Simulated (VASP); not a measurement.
The system is Be2Al5.

```
Be Al
1.0
     6.41056    0.00000    0.00000
     0.00000    6.41056    0.00000
     0.00000    0.00000    2.68806
Be Al
2 5
Direct
  0.50000 0.00000 0.00000
  0.00000 0.50000 0.00000
  0.79066 0.79066 0.50000
  0.20934 0.20934 0.50000
  0.20934 0.79066 0.50000
  0.79066 0.20934 0.50000
  0.50000 0.50000 0.50000
```

The cell was built by a generator and needn't be a form met in nature.

| Property | Result |
| --- | --- |
| Program | VASP 6.6.1 |
| Task | relaxation of cell and atoms |
| Functional | vdW-DF-cx |
| Potentials or basis | VASP PAW PBE potentials, release 64 (Be, Al) |
| Cutoff | 600 eV |
| k mesh | 3 × 3 × 7 |
| Occupations | fermi-dirac, width 0.05 eV |
| Spin | no spin polarisation |

At the start: pressure 0.4 GPa; volume 15.78 Å³/atom.

Q: How do energy, volume and symmetry change on relaxing?

A: Over 10 steps the energy falls by 2.0 meV/atom and the volume is 15.83 Å³/atom (+0.3 %); space group P4/mmm (No. 123, to 0.05 Å).

The path:
```csv
step,energy change (eV),largest force (eV/Å),pressure (GPa),volume (Å³)
1,0.0000,0.0596,0.41,110.47
2,-0.0034,0.0445,-0.08,111.12
3,-0.0052,0.0168,-0.80,112.12
4,-0.0066,0.0084,-0.86,112.18
5,-0.0087,0.0203,-0.99,112.36
6,-0.0110,0.0205,-0.76,111.98
7,-0.0140,0.0216,-0.16,111.03
8,-0.0141,0.0218,-0.02,110.81
9,-0.0141,0.0217,-0.04,110.84
10,-0.0141,0.0180,-0.04,110.83
```

Final structure:
```
Be Al
1.0
     6.36341    0.00000    0.00000
     0.00000    6.36341    0.00000
     0.00000    0.00000    2.73706
Be Al
2 5
Direct
  0.50000 0.00000 0.00000
  0.00000 0.50000 0.00000
  0.79196 0.79196 0.50000
  0.20804 0.20804 0.50000
  0.20804 0.79196 0.50000
  0.79196 0.20804 0.50000
  0.50000 0.50000 0.50000
```

Caveat: the PAW data sets were made with another functional, which shifts forces and pressure a little.

The vdW-DF-cx cell relaxation behind this (7 atoms in its input) took 5.1 min of wall time on one MPI rank of Intel Xeon 6975P-C (Granite Rapids). Launch command: `mpirun -np 1 vasp_std > vasp.out`. The host was shared, so the time is rough.

Checking the settings:

There is a warning in the output of the VASP run above:

```
Your highest band is occupied at some k-points! Unless you are
performing a calculation for an insulator or semiconductor, without
unoccupied bands, you have included TOO FEW BANDS!! Please increase
the parameter NBANDS in file INCAR to ensure that the highest band
is unoccupied at all k-points. It is always recommended to include
a few unoccupied bands to accelerate the convergence of
molecular-dynamics runs (even for insulators or semiconductors),
since the presence of unoccupied bands improves wavefunction
prediction and helps to suppress 'band-crossings'.
```

With 13 bands the highest one wasn't always empty. A run without an empty band can't tell whether further states should be occupied, and if they should, its results are off.

The run was repeated with this line in the INCAR, all else as before:

```
NBANDS = 19
```

The warning no longer appears.

|  | first run | second run |
| --- | --- | --- |
| relaxed volume per atom (Å³) | 15.83 | 15.83 |
| relaxed length of the first cell vector (Å) | 6.363 | 6.363 |
| relaxed length of the third cell vector (Å) | 2.737 | 2.737 |

Here the values hardly move, which could only be known by checking.

Both runs used VASP 6.6.1, the later one in a build with local bug fixes. The second took 22 min on one core of an Intel Xeon 6975P-C, on a shared host.
